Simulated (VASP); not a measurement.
Be4TeSe3:

```
Be Te Se
1.0
     3.71923   -0.03804   -0.02625
    -0.03804    3.69379   -0.07458
    -0.07398   -0.21016   10.66543
Be Te Se
4 1 3
Direct
  0.49334 0.04108 0.37898
  0.09265 0.43758 0.62495
  0.96057 0.47292 0.12387
  0.53040 0.98576 0.85121
  0.97119 0.02011 0.99117
  0.56877 0.45871 0.23965
  0.99999 0.97773 0.49219
  0.55019 0.53358 0.72730
```

The cell was built by a generator and needn't be a form met in nature.

- Program: VASP 6.6.1
- Task: relaxation of cell and atoms
- Functional: PBE
- Potentials or basis: VASP PAW PBE potentials, release 64 (Be, Te, Se)
- Cutoff: 520 eV
- k mesh: 5 × 5 × 2
- Occupations: gaussian, width 0.05 eV
- Spin: no spin polarisation

At the start: pressure 6.0 GPa; volume 18.31 Å³/atom.

**Question.** Where does the relaxation end?

**Answer.** Over 18 steps the energy falls by 234.7 meV/atom and the volume is 18.69 Å³/atom (+2.1 %); space group P-4m2 (No. 115, to 0.05 Å).

Step by step:
| step | energy change (eV) | largest force (eV/Å) | pressure (GPa) | volume (Å³) |
| --- | --- | --- | --- | --- |
| 1 | 0.0000 | 4.2475 | 6.00 | 146.44 |
| 2 | -1.2819 | 1.2226 | -3.86 | 161.32 |
| 3 | -1.2918 | 1.2341 | -3.25 | 159.75 |
| 4 | -1.6392 | 0.7200 | -1.16 | 152.89 |
| 5 | -1.7167 | 0.6284 | 0.85 | 148.18 |
| 6 | -1.7957 | 0.3546 | 0.38 | 148.86 |
| 7 | -1.8016 | 0.4212 | 0.27 | 149.10 |
| 8 | -1.8324 | 0.2847 | -0.21 | 150.10 |
| 9 | -1.8436 | 0.2572 | -0.77 | 151.31 |
| 10 | -1.8636 | 0.1973 | 0.13 | 149.30 |
| 11 | -1.8647 | 0.2232 | 0.40 | 148.69 |
| 12 | -1.8741 | 0.0885 | 0.08 | 149.45 |
| 13 | -1.8741 | 0.0916 | 0.06 | 149.49 |
| 14 | -1.8758 | 0.0484 | -0.09 | 149.82 |
| 15 | -1.8758 | 0.0511 | -0.16 | 149.92 |
| 16 | -1.8768 | 0.0531 | 0.03 | 149.49 |
| 17 | -1.8769 | 0.0541 | 0.11 | 149.34 |
| 18 | -1.8776 | 0.0259 | 0.02 | 149.54 |

Final structure:
```yaml
crystal:
  lattice:
    - [3.75871, 0.00133, -0.00206]
    - [0.00149, 3.76197, -0.00339]
    - [-0.00283, -0.00015, 10.57582]
  atoms:
    - { symbol: Be, position: [0.52108, 0.99045, 0.37138] }
    - { symbol: Be, position: [0.02248, 0.49113, 0.61115] }
    - { symbol: Be, position: [0.01860, 0.49195, 0.13185] }
    - { symbol: Be, position: [0.52149, 0.99015, 0.85021] }
    - { symbol: Te, position: [0.02057, 0.99172, 0.99112] }
    - { symbol: Se, position: [0.51897, 0.49129, 0.25119] }
    - { symbol: Se, position: [0.02151, 0.99082, 0.49137] }
    - { symbol: Se, position: [0.52240, 0.48996, 0.73104] }
```

The PBE cell relaxation behind this (8 atoms in its input) took 6.6 min of wall time on one MPI rank of Intel Xeon Platinum 8259CL (Skylake/Cascade Lake). Launch command: `mpirun -np 1 vasp_std > vasp.out`. The host was shared with other jobs, which can slow a run.

Follow-up:

There is a warning in the output of the VASP run above:

```
You have a (more or less) 'small supercell' and for smaller cells
it is recommended to use the reciprocal-space projection scheme!
The real-space optimization is not efficient for small cells and it
is also less accurate ...
Therefore, set LREAL=.FALSE. in the INCAR file.
```

LREAL = Auto evaluates the projectors on a real-space grid. That approximation is meant to save time in large cells, and LREAL = .FALSE. avoids its error.

The run was repeated with this line in the INCAR, and nothing else changed:

```
LREAL = .FALSE.
```

The warning no longer appears.

|  | first run | second run |
| --- | --- | --- |
| relaxed volume per atom (Å³) | 18.69 | 18.70 |
| relaxed length of the first cell vector (Å) | 3.759 | 3.762 |
| relaxed length of the second cell vector (Å) | 3.762 | 3.761 |
| relaxed length of the third cell vector (Å) | 10.576 | 10.574 |
| gap on the k mesh (eV) | 2.14 | 2.14 |

Here the values hardly move, which could only be known by checking.

Both runs used VASP 6.6.1, the later one in a build with local bug fixes. The second took 289 s on one core of an Intel Xeon 6975P-C, on a shared host.
